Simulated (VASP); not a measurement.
# GaSb3 (Fm-3m) in VASP: relaxation of cell and atoms with PBEsol

Aim: the relaxation of cell and atoms of GaSb3 with PBEsol.

Everything below comes from runs of VASP 6.6.1. Logs are shortened: lines on timing, memory, paths and dates and some standing lists are left out, and cuts for length are marked.

## 1. The cell of the first run

Symmetry: Fm-3m, No. 225, cubic system. The conventional cell has a = 7.461 Å, b = 7.461 Å, c = 7.461 Å, α = 90.00°, β = 90.00°, γ = 90.00°. Within 4.3 Å of Ga (site symmetry m-3m) lie 14 Sb at 3.23 to 3.73 Å. Within 4.3 Å of Sb (site symmetry -43m) lie 4 Ga at 3.23 Å and 10 Sb at 3.23 to 3.73 Å. Sb (site symmetry m-3m) has 8 Sb at 3.23 Å and 6 Ga at 3.73 Å within 4.3 Å.

## 2. Relaxation of cell and atoms, PBEsol

INCAR reads:

```
ALGO = Normal
EDIFF = 1E-7
EDIFFG = -0.02
ENCUT = 500
GGA = PS
GGA_COMPAT = F
IBRION = 2
ISIF = 3
ISMEAR = -1
LASPH = T
LCHARG = F
LREAL = F
LWAVE = F
NELM = 120
NELMIN = 4
NSW = 60
PREC = Accurate
SIGMA = 0.05
```

KPOINTS reads:

```
k-points
0
Gamma
  4 4 4
```

POSCAR reads:

```
GaSb3
1.0
    0.0000000000      3.7305950000      3.7305950000
    3.7305950000      0.0000000000      3.7305950000
    3.7305950000      3.7305950000      0.0000000000
Ga Sb
1 3
Direct
    0.0000000000      0.0000000000      0.0000000000
    0.2500000000      0.2500000000      0.2500000000
    0.7500000000      0.7500000000      0.7500000000
    0.5000000000      0.5000000000      0.5000000000
```

Potentials or basis: VASP PAW PBE potentials, release 64 (Ga_d, Sb).

Launch:

```
$ cat potpaw_PBE.64/Ga_d/POTCAR potpaw_PBE.64/Sb/POTCAR > POTCAR
$ mpirun -np 1 vasp_std > vasp.out
```

OUTCAR:

```text
EDIFF = 1E-7
   EDIFFG = -0.02
   ENCUT = 500
   GGA = PS
   IBRION = 2
   ISIF = 3
   ISMEAR = -1
   LASPH = T
   LREAL = F
   NELM = 120
   NELMIN = 4
   NSW = 60
   PREC = Accurate

 ion  position               nearest neighbor table
   1  0.000  0.000  0.000-   3 3.23   3 3.23   3 3.23   2 3.23   3 3.23   2 3.23   2 3.23   2 3.23

   2  0.250  0.250  0.250-   1 3.23   1 3.23   1 3.23   1 3.23   4 3.23   4 3.23   4 3.23   4 3.23
                             3 3.73   3 3.73   3 3.73   3 3.73   3 3.73   3 3.73
   3  0.750  0.750  0.750-   4 3.23   4 3.23   4 3.23   1 3.23   4 3.23   1 3.23   1 3.23   1 3.23
                             2 3.73   2 3.73   2 3.73   2 3.73   2 3.73   2 3.73
   4  0.500  0.500  0.500-   2 3.23   2 3.23   2 3.23   2 3.23   3 3.23   3 3.23   3 3.23   3 3.23

  LATTYP: Found a face centered cubic cell.
 ALAT       =     7.4611900000

  Lattice vectors:

 A1 = (   0.0000000000,   3.7305950000,   3.7305950000)
 A2 = (   3.7305950000,   0.0000000000,   3.7305950000)
 A3 = (   3.7305950000,   3.7305950000,   0.0000000000)

Analysis of symmetry for initial positions (statically):
=====================================================================
 Subroutine PRICEL returns:
 Original cell was already a primitive cell.

 Routine SETGRP: Setting up the symmetry group for a
 face centered cubic supercell.

 Subroutine GETGRP returns: Found 48 space group operations
 (whereof 48 operations were pure point group operations)
 out of a pool of 48 trial point group operations.

The static configuration has the point symmetry O_h .

Analysis of symmetry for dynamics (positions and initial velocities):
=====================================================================
 Subroutine PRICEL returns:
 Original cell was already a primitive cell.

 Routine SETGRP: Setting up the symmetry group for a
 face centered cubic supercell.

 Subroutine GETGRP returns: Found 48 space group operations
 (whereof 48 operations were pure point group operations)
 out of a pool of 48 trial point group operations.

The dynamic configuration has the point symmetry O_h .

 Subroutine INISYM returns: Found 48 space group operations
 (whereof 48 operations are pure point group operations),
 and found     1 'primitive' translations

----------------------------------------------------------------------------------------

                                     Primitive cell

  volume of cell :     103.8399

  direct lattice vectors                    reciprocal lattice vectors
     0.000000000  3.730595000  3.730595000    -0.134026878  0.134026878  0.134026878
     3.730595000  0.000000000  3.730595000     0.134026878 -0.134026878  0.134026878
     3.730595000  3.730595000  0.000000000     0.134026878  0.134026878 -0.134026878

  length of vectors
     5.275858045  5.275858045  5.275858045     0.232141362  0.232141362  0.232141362

  position of ions in fractional coordinates (direct lattice)
     0.000000000  0.000000000  0.000000000
     0.250000000  0.250000000  0.250000000
     0.750000000  0.750000000  0.750000000
     0.500000000  0.500000000  0.500000000

  ion indices of the primitive-cell ions
   primitive index   ion index
                 1           1
                 2           2
                 3           3
                 4           4

----------------------------------------------------------------------------------------

 KPOINTS: k-points

Automatic generation of k-mesh.
 Grid dimensions read from file:
 generate k-points for:    4    4    4

 Generating k-lattice:

  Cartesian coordinates                     Fractional coordinates (reciprocal lattice)
    -0.033506719  0.033506719  0.033506719     0.250000000  0.000000000  0.000000000
     0.033506719 -0.033506719  0.033506719     0.000000000  0.250000000  0.000000000
     0.033506719  0.033506719 -0.033506719     0.000000000  0.000000000  0.250000000

  Length of vectors
     0.058035340  0.058035340  0.058035340

  Shift w.r.t. Gamma in fractional coordinates (k-lattice)
     0.000000000  0.000000000  0.000000000

 Subroutine IBZKPT returns following result:
 ===========================================

 Found      8 irreducible k-points:

 Following reciprocal coordinates:
            Coordinates               Weight
  0.000000  0.000000  0.000000      1.000000
  0.250000  0.000000  0.000000      8.000000
  0.500000  0.000000  0.000000      4.000000
  0.250000  0.250000  0.000000      6.000000
  0.500000  0.250000  0.000000     24.000000
 -0.250000  0.250000  0.000000     12.000000
  0.500000  0.500000  0.000000      3.000000
 -0.250000  0.500000  0.250000      6.000000
   k-points           NKPTS =      8   k-points in BZ     NKDIM =      8   number of bands    NBANDS=     18
   number of dos      NEDOS =    301   number of ions     NIONS =      4
   total plane-waves  NPLWV =  64000
   dimension x,y,z NGX =    40 NGY =   40 NGZ =   40
   dimension x,y,z NGXF=    80 NGYF=   80 NGZF=   80
   ions per type =               1   3
   NGX,Y,Z   is equivalent  to a cutoff of  12.60, 12.60, 12.60 a.u.
   NGXF,Y,Z  is equivalent  to a cutoff of  25.21, 25.21, 25.21 a.u.
 SYSTEM =  unknown system
   PREC   = accura    normal or accurate (medium, high low for compatibility)
   ISTART =      0    job   : 0-new  1-cont  2-samecut
   ICHARG =      2    charge: 1-file 2-atom 10-const
   ISPIN  =      1    spin polarized calculation?
   LNONCOLLINEAR =      F non collinear calculations
   LSORBIT =      F    spin-orbit coupling
   LASPH  =      T    aspherical Exc in radial PAW
   ENCUT  =  500.0 eV  36.75 Ry    6.06 a.u.   9.62  9.62  9.62*2*pi/ulx,y,z
   NELM   =    120;   NELMIN=  4; NELMDL= -5     # of ELM steps
   EDIFF  = 0.1E-06   stopping-criterion for ELM
   LREAL  =      F    real-space projection
   EDIFFG = -.2E-01   stopping-criterion for IOM
   NSW    =     60    number of steps for IOM
   IBRION =      2    ionic relax: 0-MD 1-quasi-New 2-CG
   NFREE  =      1    steps in history (QN), initial steepest desc. (CG)
   ISIF   =      3    stress and relaxation
   ISYM   =      2    0-nonsym 1-usesym 2-fastsym
   POTIM  = 0.5000    time-step for ionic-motion
   TEBEG  =    0.0;   TEEND  =   0.0 temperature during run
   PSTRESS=    0.0 pullay stress
   NELECT =      28.0000    total number of electrons
   NUPDOWN=      -1.0000    fix difference up-down
   EMIN   =  10.00;   EMAX   =-10.00  energy-range for DOS
   EFERMI =   0.00;   METHOD = LEGACY
   ISMEAR =    -1;   SIGMA  =   0.05  broadening in eV -4-tet -1-fermi 0-gaus
   EFERMI_NEDOS =   21; number of points for ismear=-14 and -15
   IALGO  =     38    algorithm
   IMIX   =      4    mixing-type and parameters
     AMIX     =   0.40;   BMIX     =  1.00
     AMIX_MAG =   1.60;   BMIX_MAG =  1.00
  volume/ion in A,a.u.               =      25.96       175.19
  Fermi-wavevector in a.u.,A,eV,Ry     =   1.057644  1.998657 15.219617  1.118610
  Thomas-Fermi vector in A             =   2.192924
   LORBIT       =      0    0 simple, 1 ext, 2 COOP (PROOUT), +10 PAW based schemes
   GGA     = PS    functional components
   LHFCALC =     F    Hartree Fock is set to
   AEXX    =    0.0000 exact exchange contribution
   IVDW    =     0    specifies the selected vdW correction
   LEPSILON=     F    determine dielectric tensor
   LRPA    =     F    only Hartree local field effects (RPA)
 conjugate gradient relaxation of ions
 non-spin polarized calculation
  energy-cutoff  :      500.00
  volume of cell :      103.84
 maximum number of plane-waves:      2685
 NGX is ok and might be reduce to    40

--------------------------------------- Ionic step        1  -------------------------------------------

 number of electron      28.0000014 magnetization

 Free energy of the ion-electron system (eV)
  ---------------------------------------------------
  ext. energy  EPLUGINS =         0.00000000
  ---------------------------------------------------
  free energy    TOTEN  =       -16.07111699 eV

  energy without entropy =      -16.02341620  energy(sigma->0) =      -16.04726659

------------------------ aborting loop because EDIFF is reached ----------------------------------------

  FORCE on cell =-STRESS in cart. coord.  units (eV):
  Direction    XX          YY          ZZ          XY          YZ          ZX
  --------------------------------------------------------------------------------------
  -------------------------------------------------------------------------------------
  Total       -3.3840474     -3.3840474     -3.3840474     -0.0000000      0.0000000     -0.0000000
  in kB      -52.2134892    -52.2134892    -52.2134892     -0.0000000      0.0000000     -0.0000000
  external PRESSURE =     -52.2134892 kB  Pullay stress =       0.0000000 kB

 VOLUME and BASIS-vectors are now :
 -----------------------------------------------------------------------------
  energy-cutoff  :      500.00
  volume of cell :      103.84
      direct lattice vectors                 reciprocal lattice vectors
     0.000000000  3.730595000  3.730595000    -0.134026878  0.134026878  0.134026878
     3.730595000  0.000000000  3.730595000     0.134026878 -0.134026878  0.134026878
     3.730595000  3.730595000  0.000000000     0.134026878  0.134026878 -0.134026878
[... 39 lines left out ...]
 POSITION                                       TOTAL-FORCE (eV/Angst)
 -----------------------------------------------------------------------------------
      3.57834      3.57834      0.00000        -0.000000      0.000000      0.000000
      1.78917      1.78917      1.78917        -0.000000     -0.000000     -0.000000
      5.36750      5.36750      5.36750         0.000000      0.000000      0.000000
      3.57834      3.57834      3.57834        -0.000000      0.000000      0.000000
 -----------------------------------------------------------------------------------
    total drift:                               -0.000000      0.000000      0.000000

  FREE ENERGIE OF THE ION-ELECTRON SYSTEM (eV)
  ---------------------------------------------------
  free  energy   TOTEN  =       -16.2262280572 eV

  energy  without entropy=      -16.1881685219  energy(sigma->0) =      -16.20719829

--------------------------------------- Ionic step        3  -------------------------------------------

 number of electron      27.9999989 magnetization

 Free energy of the ion-electron system (eV)
  ---------------------------------------------------
  ext. energy  EPLUGINS =         0.00000000
  ---------------------------------------------------
  free energy    TOTEN  =       -16.24425654 eV

  energy without entropy =      -16.20580123  energy(sigma->0) =      -16.22502889

 E-fermi :   8.5310     XC(G=0): -10.7376

 val. band max:        8.3160723969   @ k =   0.5000   0.0000   0.0000
 cond. band min:       8.5465190767   @ k =   0.5000   0.2500   0.0000
 fundamental gap:      0.2304466798
 Fermi energy:         8.5309648163

 k-point     1 :       0.0000    0.0000    0.0000
  band No.  band energies     occupation
      1      -6.3187      2.00000
      2      -6.3187      2.00000
      3      -6.3187      2.00000
      4      -6.3002      2.00000
      5      -6.3002      2.00000
      6      -4.7097      2.00000
[... 10 lines left out ...]
     17       7.6198      2.00000
     18       7.6198      2.00000
[... 167 lines left out ...]
 POSITION                                       TOTAL-FORCE (eV/Angst)
 -----------------------------------------------------------------------------------
      0.00000      0.00000      0.00000        -0.000000      0.000000     -0.000000
      1.80636      1.80636      1.80636        -0.000000     -0.000000     -0.000000
      5.41907      5.41907      5.41907         0.000000      0.000000      0.000000
      3.61272      3.61272      3.61272        -0.000000      0.000000      0.000000
 -----------------------------------------------------------------------------------
    total drift:                               -0.000000      0.000000      0.000000

  FREE ENERGIE OF THE ION-ELECTRON SYSTEM (eV)
  ---------------------------------------------------
  free  energy   TOTEN  =       -16.2442565385 eV

  energy  without entropy=      -16.2058012332  energy(sigma->0) =      -16.22502889

 reached required accuracy - stopping structural energy minimisation
```

Wall time 78 s (1 thread of Intel Xeon (Emerald Rapids), shared host); peak memory 0.25 GiB.

What came out:

```
Free energy                           : -16.2443 eV
Relaxed volume                        : 23.58 Å³/atom
Relaxed cell                          : a = 5.109 Å, b = 5.109 Å, c = 5.109 Å, α = 60.00°, β = 60.00°, γ = 60.00°
Space group after relaxing (to 0.1 Å) : Fm-3m (No. 225)
Energy gained by relaxing             : 43.3 meV/atom
Ionic steps                           : 3
Pressure after relaxing               : 0.0 GPa
```

Step by step:
| step | energy change (eV) | largest force (eV/Å) | pressure (GPa) | volume (Å³) |
| --- | --- | --- | --- | --- |
| 1 | 0.0000 | 0.0000 | -5.22 | 103.84 |
| 2 | -0.1551 | 0.0000 | 2.23 | 91.64 |
| 3 | -0.1731 | 0.0000 | 0.01 | 94.30 |

Final structure:
```xyz
4
Lattice="0.0000 3.6127 3.6127 3.6127 0.0000 3.6127 3.6127 3.6127 0.0000" Properties=species:S:1:pos:R:3 pbc="T T T"
Ga    0.0000    0.0000    0.0000
Sb    1.8064    1.8064    1.8064
Sb    5.4191    5.4191    5.4191
Sb    3.6127    3.6127    3.6127
```

Caveat: the k points lie up to 0.38 Å⁻¹ apart in the final cell; the highest band isn't always empty, so the run may have too few bands; the PAW data sets were made with another functional, which shifts forces and pressure a little; spin-orbit coupling is left out, which moves the levels of the heavy elements.

Checking the settings:

There is a warning in the output of the VASP run above:

```
Your highest band is occupied at some k-points! Unless you are
performing a calculation for an insulator or semiconductor, without
unoccupied bands, you have included TOO FEW BANDS!! Please increase
the parameter NBANDS in file INCAR to ensure that the highest band
is unoccupied at all k-points. It is always recommended to include
a few unoccupied bands to accelerate the convergence of
molecular-dynamics runs (even for insulators or semiconductors),
since the presence of unoccupied bands improves wavefunction
prediction and helps to suppress 'band-crossings'.
```

With 18 bands the highest one wasn't always empty. A run without an empty band can't tell whether further states should be occupied, and if they should, its results are off.

The run was repeated with this line in the INCAR, and nothing else changed:

```
NBANDS = 26
```

The warning no longer appears.

|  | first run | second run |
| --- | --- | --- |
| energy per atom, σ → 0 (eV) | -4.0563 | -4.0563 |
| relaxed volume per atom (Å³) | 23.58 | 23.58 |
| relaxed length of the first cell vector (Å) | 5.109 | 5.109 |

Here the values hardly move, which could only be known by checking.

Both runs used VASP 6.6.1, the later one in a build with local bug fixes. The second took 40 s on one core of an Intel Xeon 6975P-C, on a shared host.
